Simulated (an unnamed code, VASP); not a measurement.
# ZrTeSe: VASP beside the unnamed code, part 2 of 2

Wanted: the spread between two codes on one cell, functional and k mesh. The cell is taken from a series of runs on this material, whose earlier steps may have relaxed, scaled, displaced or heated it; both programs get it as it stands.

VASP 6.6.1 and the unnamed code.

So far: The structure; VASP: zone-centre phonons, PBE, pair 1.

## (3) the unnamed code: zone-centre phonons, PBE, pair 1

Level of this step: the unnamed code beside VASP: Kohn-Sham DFT, plane waves, PBE (unnamed code).

The unnamed code runs on its PAW soft_1 files.

The same cell, functional, mesh and smearing now go to the unnamed code, which takes its cutoff from its data sets.

input.yaml reads:

```yaml
crystal:
  lattice:
    - [3.8889826561, 0.0, 0.0]
    - [-1.9444913281, 3.5363556636, 0.0]
    - [0.0, 0.0, 30.0]
  atoms:
    - { symbol: Zr, position: [0.0009050004, 0.0018100008, 0.3368807664] }
    - { symbol: Se, position: [0.3292392187, 0.6584784374, 0.384442731] }
    - { symbol: Te, position: [0.6698557809, 0.3397115619, 0.2753431692] }
  periodic: [true, true, false]
kpoints:
  mp_grid: { grid: [12, 12, 1] }
hamiltonian:
  xc: pbe
  pseudopotentials: { kind: paw, paw: { folder: soft_1 } }
scf:
  occupations: { method: methfessel_paxton, width: 0.2 }
output:
  eigenvalues: true
phonons:
  method: dfpt
```

Launch:

```console
dft run input.yaml --threads 4 --pin off --max-ram 16384MiB --backend cpu --events-out ev --progress --plain --runs-dir out
```

Numbers of over 12 decimals in the logs are rounded to 6 here.

The program printed:

```text
zone centre: on kpoints.mp_grid the ground state, and the responses unless they are solved on pairs of k-points, stand on 43 of the mesh's 144 k-points, reduced under 2 symmetry operations, with k and −k counted as one. Each operation leaves every solved displacement unchanged or reverses it
Engine: dft, aarch64-unknown-linux-gnu
Pseudopotentials: kind: paw
Pseudopotential: Zr, paw, valence charge 12, recommended cutoff 420 eV (normal), soft_1/Zr.paw
Pseudopotential: Se, paw, valence charge 16, recommended cutoff 420 eV (normal), soft_1/Se.paw
Pseudopotential: Te, paw, valence charge 16, recommended cutoff 420 eV (normal), soft_1/Te.paw
Functional definition: PBE
  parameter kappa = 0.804
  parameter beta = 0.066725
  exchange = pbe_x(kappa = kappa, mu = beta*pi^2/3)
  correlation = pbe_c(beta = beta)
Crystal: 3 atoms, lattice volume = 412.585 Å³
Basis set: ecut = 420 eV, 8109 PW (Γ), exchange–correlation on 54×54×432 points (8 copies of the dense FFT grid, shifted against one another)
Bands: 27, of which v1, the nominal top of the filled ones, is band 22 counted from 1 (21 counted from 0)
Symmetry: 2 space group operations
k-points: 43 of 144 (time reversal used)
Non-local potential: Zr, projectors of the file, l = 0: 3, l = 1: 2, l = 2: 2, l = 3: 1
Non-local potential: Se, projectors of the file, l = 0: 2, l = 1: 2, l = 2: 3, l = 3: 1
Non-local potential: Te, projectors of the file, l = 0: 2, l = 1: 2, l = 2: 2, l = 3: 1
PAW form: soft (Blöchl's): semilocal exchange-correlation on the pseudo side does not see the compensation charge
PAW one-centre angular grid: Zr, 590 points (default); XC on 64 Gauss nodes
PAW one-centre angular grid: Se, 590 points (default); XC on 64 Gauss nodes
PAW one-centre angular grid: Te, 590 points (default); XC on 64 Gauss nodes
Initial density: superposition of atomic densities (neutral atoms: chi_scale 0, normalization atom)
Initial wavefunctions: pseudopotential atomic-orbital guess
Functional: x = pbe(κ = 0.804, μ = 0.219515), c = pbe(β = 0.066725)
SCF iter   1: F=—  HF=-16636.690620 eV  |F-HF|=—  |Δ(HF+E_count)|=         —  Δρ=1.51e-2  dr2=1.49e0  ethr=3.10e-3  ⟨swp⟩=12.4  Hψ=7561  notcnv=0
preconditioner: auto → LDOS  [insulator: Δε(μ)=0.282 eV  Ē_g=7.537 eV  σ=0.200 eV  W_gap=0.82  n_scr=38 (ndim 8)  ℏωp=7.3 eV  f_vac=0.754  D(μ)=0.14/eV (n_scr^D=2)  ε∞_Penn≈1.9  β→1.0]
SCF iter   2: F=—  HF=-16636.881612 eV  |F-HF|=—  |Δ(HF+E_count)|=   1.91e-1  S|Δr|=    0.00e0  Δρ=1.56e-2  dr2=2.10e0  ethr=3.10e-3  ⟨swp⟩=4.1  Hψ=3157  notcnv=0  defer=3
SCF iter   3: F=—  HF=-16636.328999 eV  |F-HF|=—  |Δ(HF+E_count)|=   5.53e-1  S|Δr|=    0.00e0  Δρ=2.49e-3  dr2=6.43e-2  ethr=3.10e-3  ⟨swp⟩=4.2  Hψ=2983  notcnv=0  defer=3
SCF iter   4: F=—  HF=-16636.322881 eV  |F-HF|=—  |Δ(HF+E_count)|=   6.12e-3  S|Δr|=    0.00e0  Δρ=9.49e-4  dr2=1.91e-2  ethr=1.46e-4  ⟨swp⟩=2.8  Hψ=2451  notcnv=0  defer=1
SCF iter   5: F=—  HF=-16636.319950 eV  |F-HF|=—  |Δ(HF+E_count)|=   2.93e-3  S|Δr|=    0.00e0  Δρ=2.00e-4  dr2=2.06e-4  ethr=4.33e-5  ⟨swp⟩=2.7  Hψ=1619  notcnv=0  defer=1
SCF iter   6: F=—  HF=-16636.320002 eV  |F-HF|=—  |Δ(HF+E_count)|=   5.24e-5  S|Δr|=    0.00e0  Δρ=1.17e-4  dr2=4.95e-4  ethr=4.68e-7  ⟨swp⟩=4.3  Hψ=2985  notcnv=0  defer=1
SCF iter   7: F=—  HF=-16636.319973 eV  |F-HF|=—  |Δ(HF+E_count)|=   2.94e-5  S|Δr|=    0.00e0  Δρ=3.82e-5  dr2=1.92e-5  ethr=4.68e-7  ⟨swp⟩=2.2  Hψ=1499  notcnv=0  defer=1
SCF iter   8: F=—  HF=-16636.319972 eV  |F-HF|=—  |Δ(HF+E_count)|=   1.39e-6  S|Δr|=    0.00e0  Δρ=1.28e-5  dr2=8.45e-7  ethr=4.36e-8  ⟨swp⟩=3.0  Hψ=1821  notcnv=0  defer=1
SCF iter   9: F=—  HF=-16636.320051 eV  |F-HF|=—  |Δ(HF+E_count)|=   7.93e-5  S|Δr|=    0.00e0  Δρ=2.59e-6  dr2=1.80e-8  ethr=1.92e-9  ⟨swp⟩=3.3  Hψ=2105  notcnv=0  defer=1
SCF iter  10: F=—  HF=-16636.320051 eV  |F-HF|=—  |Δ(HF+E_count)|=   1.50e-7  S|Δr|=    0.00e0  Δρ=6.39e-7  dr2=1.57e-9  ethr=4.09e-11  ⟨swp⟩=3.5  Hψ=2572  notcnv=0  defer=1
SCF iter  11: F=—  HF=-16636.320051 eV  |F-HF|=—  |Δ(HF+E_count)|=   1.04e-8  S|Δr|=    0.00e0  Δρ=1.87e-7  dr2=2.09e-10  ethr=3.56e-12  ⟨swp⟩=3.2  Hψ=2449  notcnv=0  defer=1
SCF iter  12: F=—  HF=-16636.320051 eV  |F-HF|=—  |Δ(HF+E_count)|=  6.84e-10  S|Δr|=    0.00e0  Δρ=5.07e-8  dr2=2.17e-11  ethr=1.00e-12  ⟨swp⟩=3.1  Hψ=2331  notcnv=0  defer=1
SCF iter  13: F=-16636.320051 eV  HF=-16636.320051 eV  |F-HF|=2.26e-10  |Δ(HF+E_count)|=  3.24e-10  S|Δr|=    0.00e0  Δρ=2.30e-8  dr2=3.04e-12  ethr=1.00e-12  ⟨swp⟩=14.5  Hψ=8146  notcnv=0
SCF 1 converged in 13 iterations: F = -16636.320051 eV  dr2 = 3.04e-12
  greatest PAW one-centre occupation: 1.000 electrons in one spin orbital (limit 2), on the Se atom at site 1 (counted from 0), in its partial waves of l = 2
DFPT response loops at Γ: preconditioner auto → none (partly filled bands, converged f_vac=0.762); β = 0.50; Broyden in place of MSR1
SCF converged after 13 iterations
Stability not checked: this state was not tested for a lower state beside it, because cold or Methfessel-Paxton smearing, or corrected tetrahedra, fill the levels in a way that the test cannot read (fill_not_monotonic; see scf.lower_state_search)
Free energy (F): -16636.320051 eV
Harris-Foulkes:  -16636.320051 eV  (|F-HF|=2.26e-10)
Internal energy: -16636.322880 eV  (E = F + TS)
E sigma→0 (E₀):  -16636.320758 eV
Entropy (-TS):   0.002829 eV (0.943 meV/atom)
Fermi energy:    -4.896531 eV
Step filling:    the computed levels leave a gap of 0.0231 eV = 0.1 smearing widths at the electron count; against every level under it full and every level over it empty, smearing changes F+E_penalty+E_count by +0.691 meV and its σ→0 estimate by -0.016 meV
--- Per-component energies (eV) ---
  E_band       = -1400.821980
  E_kinetic    = 596.194821
  E_local      = -78877.806796  (includes V_loc(G=0)·N_el)
  E_nonlocal   = -214.675599
  E_hartree    = 39074.744162
  E_xc         = -361.486639
  E_vxc        = -373.965115  (∫ρ·V_xc dr)
  E_paw        = -9765.924488  (= ΣΔE_a)
  E_vpaw       = -680.057357  (= ΣTr[D̂ρ^β])
  E_aug_tail   = -0.000311  (compensation charges beyond the density's cutoff)
  E_ewald      = 32912.631970
  E_smearing   = 0.002829  (= −TS)
  E_closure    = 0.000000  (closes the sum)
  Σ components = -16636.320051   (vs F -16636.320051, Δ=0.00e0)
--- Band table (eV; the first three rows and the last of 43) ---
  k-point 0: bands = [... 18 lower, -7.7887, -6.3919, -5.0903, -4.7926, -4.5684, -4.2778, -3.7462, -1.3179, ... 1 higher]
  k-point 1: bands = [... 18 lower, -7.7633, -6.2765, -5.7142, -5.0868, -4.4197, -3.9669, -3.5515, -1.6983, ... 1 higher]
  k-point 2: bands = [... 18 lower, -7.7010, -6.7158, -6.0483, -5.4637, -4.4841, -3.5639, -3.2732, -2.1369, ... 1 higher]
  k-point 42: bands = [... 18 lower, -8.0930, -7.4824, -7.2646, -6.6520, -4.0277, -3.4805, -2.8608, -2.0416, ... 1 higher]
--- Phonons (Γ-DFPT): 9 representative perturbations + reference, on 43 of 144 k-points (Σ response iterations 41) ---
  k mesh reduced under 2 symmetry operations, with k and −k counted as one. Each operation leaves every solved displacement unchanged or reverses it
  ASR residual: 8.031e-5 → 0.000e0 eV/Å²; symmetrization residual: 6.402e-5 eV/Å²
  ASR residual per site (eV/Å²): 8.03e-5 2.47e-5 4.27e-5
  Γ frequencies (cm⁻¹): 0.00 0.00 0.00 85.65 87.31 133.97 135.69 149.87 223.81
  non-analytic LO–TO correction: not included (Born effective charges unavailable; polar crystals: no LO–TO splitting at Γ)
```

Wall time 2.4 min (4 threads of Arm Neoverse V2, shared host); peak memory 2 GiB.

## (4) Comparison

Known differences besides the potentials themselves: the unnamed code cuts the interaction across the vacuum, VASP repeats the sheet with a dipole correction (LDIPOL); the data sets hold 44 valence electrons in the unnamed code (on its PAW soft_1 files) and 24 in VASP; the cutoff is 420 eV in the unnamed code and 500 eV in VASP. Total energies have different zeros and are not compared.

The two programs side by side:

```
                              quantity  unnamed   VASP  difference
frequency 1 of the sorted lists (cm⁻¹)     0.0  -139.1      +139.1
```

That frequency is where the two lists differ most. Here are all the zone-centre modes by rising frequency (cm⁻¹; imaginary ones negative). Three are rigid translations and should lie at zero:

```
program                                                       modes
 unnamed      0.0, 0.0, 0.0, 85.7, 87.3, 134.0, 135.7, 149.9, 223.8
   VASP  -139.1, -0.1, -0.1, 86.5, 87.3, 134.9, 136.1, 149.1, 324.2
```

Not compared: the zone-centre modes one by one (VASP has an acoustic mode far from zero). Where the cell holds vacuum, a pressure given here is an average over it and none of the material.

## (5) the unnamed code: zone-centre phonons, PBE, pair 2

Second derivatives magnify differences that forces hide, and they need a tight electronic threshold.

The cell is taken from a series of runs on this material, whose earlier steps may have relaxed, scaled, displaced or heated it; both programs get it as it stands.

input.yaml, the sections that differ from step 3:

```yaml
crystal:
  lattice:
    - [4.0056521358, 0.0, 0.0]
    - [-2.0028260679, 3.4689965083, 0.0]
    - [0.0, 0.0, 30.0]
  atoms:
    - { symbol: Zr, position: [0.0, 0.0, 0.3368755359] }
    - { symbol: Se, position: [0.3333333333, 0.6666666667, 0.3841012152] }
    - { symbol: Te, position: [0.6666666667, 0.3333333333, 0.2756899156] }
  periodic: [true, true, false]
# kpoints, hamiltonian, scf, output, phonons: as in step 3
```

The program printed:

```text
[...]
Crystal: 3 atoms, lattice volume = 416.868 Å³
Basis set: ecut = 420 eV, 8213 PW (Γ), exchange–correlation on 54×54×432 points (8 copies of the dense FFT grid, shifted against one another)
Bands: 27, of which v1, the nominal top of the filled ones, is band 22 counted from 1 (21 counted from 0)
Symmetry: 6 space group operations
k-points: 43 of 144 (irreducible under 2 space group operations, time reversal used)
[...]
k-point 2: bands = [... 18 lower, -7.8904, -6.6267, -5.9822, -5.7054, -4.4075, -3.7037, -3.3122, -2.0975, ... 1 higher]
  k-point 42: bands = [... 18 lower, -8.0796, -7.5348, -7.2261, -6.6393, -4.0135, -3.4520, -3.1569, -2.0024, ... 1 higher]
[...]
ASR residual: 2.845e-5 → 0.000e0 eV/Å²; symmetrization residual: 4.161e-5 eV/Å²
  ASR residual per site (eV/Å²): 2.85e-5 2.06e-5 2.74e-5
  Γ frequencies (cm⁻¹): 0.00 0.00 0.00 84.79 84.79 132.91 132.91 148.41 220.76
[...]
[key lines of the parts left out:]
SCF converged after 13 iterations
Free energy (F): -16636.326056 eV
Fermi energy:    -4.897764 eV
```

Run time: 1.9 min. Hardware: 4 threads of Arm Neoverse V2, shared host; peak memory 2 GiB.

## (6) VASP: zone-centre phonons, PBE, pair 2

The same cell, functional, mesh and smearing now go to VASP, with its own data sets.

INCAR reads:

```
SYSTEM = ZrTeSe
PREC = Accurate
ENCUT = 500
EDIFF = 1E-08
NELM = 120
ISMEAR = 1
SIGMA = 0.2
LREAL = .FALSE.
ALGO = Normal
GGA = PE
NBANDS = 18
LASPH = .TRUE.
LORBIT = 11
LWAVE = .FALSE.
LCHARG = .FALSE.
ISIF = 2
LDIPOL = .TRUE.
IDIPOL = 3
DIPOL = 0.5 0.5 0.332
LVHAR = .TRUE.
IBRION = 8
GGA_COMPAT = .FALSE.
EFERMI = MIDGAP
NELMDL = -8
KPAR = 2
```

POSCAR reads:

```
ZrTeSe
1.0
    4.0056521358      0.0000000000      0.0000000000
   -2.0028260679      3.4689965083      0.0000000000
    0.0000000000      0.0000000000     30.0000000000
Zr Se Te
1 1 1
Direct
    0.0000000000      0.0000000000      0.3368755359
    0.3333333333      0.6666666667      0.3841012152
    0.6666666667      0.3333333333      0.2756899156
```

KPOINTS reads:

```
Automatic mesh
0
Gamma
12 12 1
0 0 0
```

Potentials, in the order of the species: Zr_sv, Se and Te (PBE family, release 64).

Launch:

```console
mpirun -np 2 vasp_std
```

The program printed:

```text
[... set-up lines as in an earlier step ...]
 entering main loop
       N       E                     dE             d eps       ncg     rms          rms(c)
DAV:   1     0.164469612842E+03    0.16447E+03   -0.93650E+03   860   0.913E+02
DAV:   2    -0.239941315921E+00   -0.16471E+03   -0.16083E+03   990   0.201E+02
DAV:   3    -0.189692655152E+02   -0.18729E+02   -0.18679E+02  1160   0.650E+01
DAV:   4    -0.200510023588E+02   -0.10817E+01   -0.10796E+01  1110   0.118E+01
[...]
DAV:  28    -0.184859600987E+02   -0.19914E-06   -0.34043E-10   644   0.981E-05    0.134E-05
DAV:  29    -0.184859601231E+02   -0.24432E-07    0.11361E-09   618   0.352E-05    0.177E-05
DAV:  30    -0.184859601305E+02   -0.73503E-08    0.12285E-09   502   0.161E-05
   1 F= -.18485960E+02 E0= -.18486944E+02  d E =0.295068E-02
 Linear response reoptimize wavefunctions to high precision
DAV:   1    -0.184859601365E+02   -0.60397E-08    0.12098E-09   606   0.141E-05
DAV:   2    -0.184859601365E+02   -0.27285E-11    0.12278E-09   490   0.388E-06
[...]
RMM:  15    -0.445424119732E-01   -0.50977E-07   -0.57674E-08  6346   0.519E-05    0.521E-06
RMM:  16    -0.445424288995E-01   -0.16926E-07    0.38753E-08  6809   0.313E-05    0.210E-06
RMM:  17    -0.445424264687E-01    0.24308E-08   -0.17496E-08  6728   0.177E-05    0.904E-07
 first order change of Fermi-energy   0.23023E-03
 force on displaced ion       3 direction 1 :  -2.327  -0.000  -0.001
 Linear response progress:
  Degree of freedom:   6/  6
       N       E                     dE             d eps       ncg     rms          rms(c)
RMM:   1    -0.847833349099E-01   -0.84783E-01   -0.35558E-02  1782   0.110E+00
RMM:   2    -0.718503639770E-01    0.12933E-01   -0.71854E-03  1411   0.385E-01    0.223E-01
RMM:   3    -0.697775396985E-01    0.20728E-02   -0.65591E-03  1252   0.249E-01    0.965E-02
RMM:   4    -0.694241153812E-01    0.35342E-03   -0.47754E-04  1224   0.108E-01    0.680E-02
[...]
RMM:  24    -0.698158630570E-01   -0.68578E-07   -0.43604E-09  1460   0.520E-06    0.228E-06
RMM:  25    -0.698158913164E-01   -0.28259E-07   -0.41008E-09  1398   0.320E-06    0.115E-06
RMM:  26    -0.698158985968E-01   -0.72803E-08   -0.32003E-09  1232   0.264E-06    0.241E-07
 first order change of Fermi-energy  -0.61172E+00
 force on displaced ion       3 direction 3 :  -0.000   0.000  -1.697
 Linear response finished
```

From OUTCAR (step 6):

```text
  Total       -1.3859226     -1.3859226      0.0314779     -0.0000000      0.0000000      0.0000000
  in kB       -5.3266138     -5.3266138      0.1209811     -0.0000000      0.0000000      0.0000000
  external PRESSURE =      -3.5107489 kB  Pullay stress =       0.0000000 kB

 POSITION                                       TOTAL-FORCE (eV/Angst)
 -----------------------------------------------------------------------------------
      0.00000      0.00000     10.10627         0.000000     -0.000000     -0.001870
     -0.00000      2.31266     11.52304        -0.000000      0.000000      0.013874
      2.00283      1.15633      8.27070         0.000000     -0.000000     -0.012004
 -----------------------------------------------------------------------------------
    total drift:                               -0.000000     -0.000000     -0.000030

[... 2 further parts left out ...]
```

The gap is read on the k-mesh alone, so it is an upper bound where the band edges lie off the mesh. The gap is under twice the smearing width, so the edge states are partly filled and the run can't tell a small gap from a semimetal. Methfessel-Paxton smearing is not meant for a cell with a gap.

## (7) Differences

What differs besides the data sets and the points named for the pairs above, as far as they apply: the data sets hold 44 valence electrons in the unnamed code (on its PAW soft_1 files) and 24 in VASP. Total energies have different zeros and are not compared.

Both answers:

```
                              quantity  unnamed   VASP  difference
frequency 1 of the sorted lists (cm⁻¹)     0.0  -138.4      +138.4
```

That frequency is where the two lists differ most. Here are all the zone-centre modes by rising frequency (cm⁻¹; imaginary ones negative). Three are rigid translations and should lie at zero:

```
program                                                       modes
 unnamed      0.0, 0.0, 0.0, 84.8, 84.8, 132.9, 132.9, 148.4, 220.8
   VASP  -138.4, -0.7, -0.7, 85.7, 85.7, 133.8, 133.8, 147.3, 321.6
```

Not compared: the zone-centre modes one by one (VASP has an acoustic mode far from zero). Where the cell holds vacuum, a pressure given here is an average over it and none of the material.

## (8) Summary of results

```yaml
difference_in_frequency_1_of_the_sorted_lists_zone_centre_phonons_pbe_pair_1: 139 cm⁻¹
difference_in_frequency_1_of_the_sorted_lists_zone_centre_phonons_pbe_pair_2: 138 cm⁻¹
```

In words: The difference in frequency 1 of the sorted lists is 139 cm⁻¹ (zone-centre phonons, PBE, pair 1). The data sets hold unlike numbers of valence electrons (44 in the unnamed code and 24 in VASP), so part of the differences may come from the potentials. What causes the difference of the zone-centre phonons, PBE, pair 1 pair stays open here. What causes the difference of the zone-centre phonons, PBE, pair 2 pair stays open here. How closely two codes agree says nothing of how well the functional describes the real material.

## Going back: the dipole correction in a response run

The input of VASP's phonon run in step 6 combines linear response (IBRION = 8) with the dipole correction (LDIPOL). VASP doesn't warn of that, but in this version the combination can spoil the modes that move atoms along the normal. The modes show it: a free slab can be moved in any direction at no cost, so three of them must be zero, yet only two lie within 10 cm⁻¹ of zero.

The rerun leaves the dipole correction out. Changes to INCAR:

```diff
-LDIPOL = .TRUE.
-IDIPOL = 3
-DIPOL = 0.5 0.5 0.332
-LVHAR = .TRUE.
-KPAR = 2
+KPAR = 8
```

KPAR shares the k points among the ranks. The runs side by side:

| run | LDIPOL |
| --- | --- |
| first run | on |
| rerun | off |
| finite displacements | on |

The modes in cm⁻¹, with imaginary ones negative and each column sorted, so that a row need not be the same vibration throughout:

| no. | first run | rerun | finite displacements | unnamed code, unchanged |
| --- | --- | --- | --- | --- |
| 1 | -138.4 | 0.0 | -0.1 | 0.0 |
| 2 | -0.7 | 0.0 | -0.1 | 0.0 |
| 3 | -0.7 | 0.0 | 0.0 | 0.0 |
| 4 | 85.7 | 85.0 | 85.0 | 84.8 |
| 5 | 85.7 | 85.0 | 85.0 | 84.8 |
| 6 | 133.8 | 133.5 | 133.6 | 132.9 |
| 7 | 133.8 | 133.5 | 133.6 | 132.9 |
| 8 | 147.3 | 148.5 | 148.5 | 148.4 |
| 9 | 321.6 | 220.7 | 221.0 | 220.8 |

Finite displacements (IBRION = 6) are an independent check, and do work with the dipole correction. Row by row, the rerun and that check differ by at most 0.3 cm⁻¹. The first run was on 2 MPI ranks of Intel Xeon 6975P-C (Granite Rapids), shared host. The new runs used another build of VASP 6.6.1, on 8 MPI ranks of AMD EPYC (Zen 3) in a virtual machine, shared host.

Other runs of this study shared this setting, and were rerun too (modes are numbered from the lowest):

| run | quantity | first | rerun |
| --- | --- | --- | --- |
| PBE phonon run, first cell vector 3.889 Å | mode 1 (cm⁻¹) | -139.1 | -0.1 |
|  | mode 9 (cm⁻¹) | 324.2 | 223.7 |

Row by row, the first run and the rerun differ most at no. 1 (-138.4 against 0.0 cm⁻¹) and no. 9 (321.6 against 220.7 cm⁻¹). Row by row, the rerun and the unnamed code differ by at most 0.7 cm⁻¹. The new values replace the first ones. The other numbers above are still those of the first settings.

[Lines on the potential files, build, host, timing and source positions are cut from VASP's logs without a mark.]

[Logs are printed without paths, hosts, clocks, repeated set-up lines and the standing remarks that a program may print on its own settings, such as how far it seeks lower states.]

[Hosts, paths, dates, database ids (printed as entryN), source tags and the programs' standing remarks are cut or masked in the printed files.]

[VASP runs that did not converge can be left out without a line of their own.]
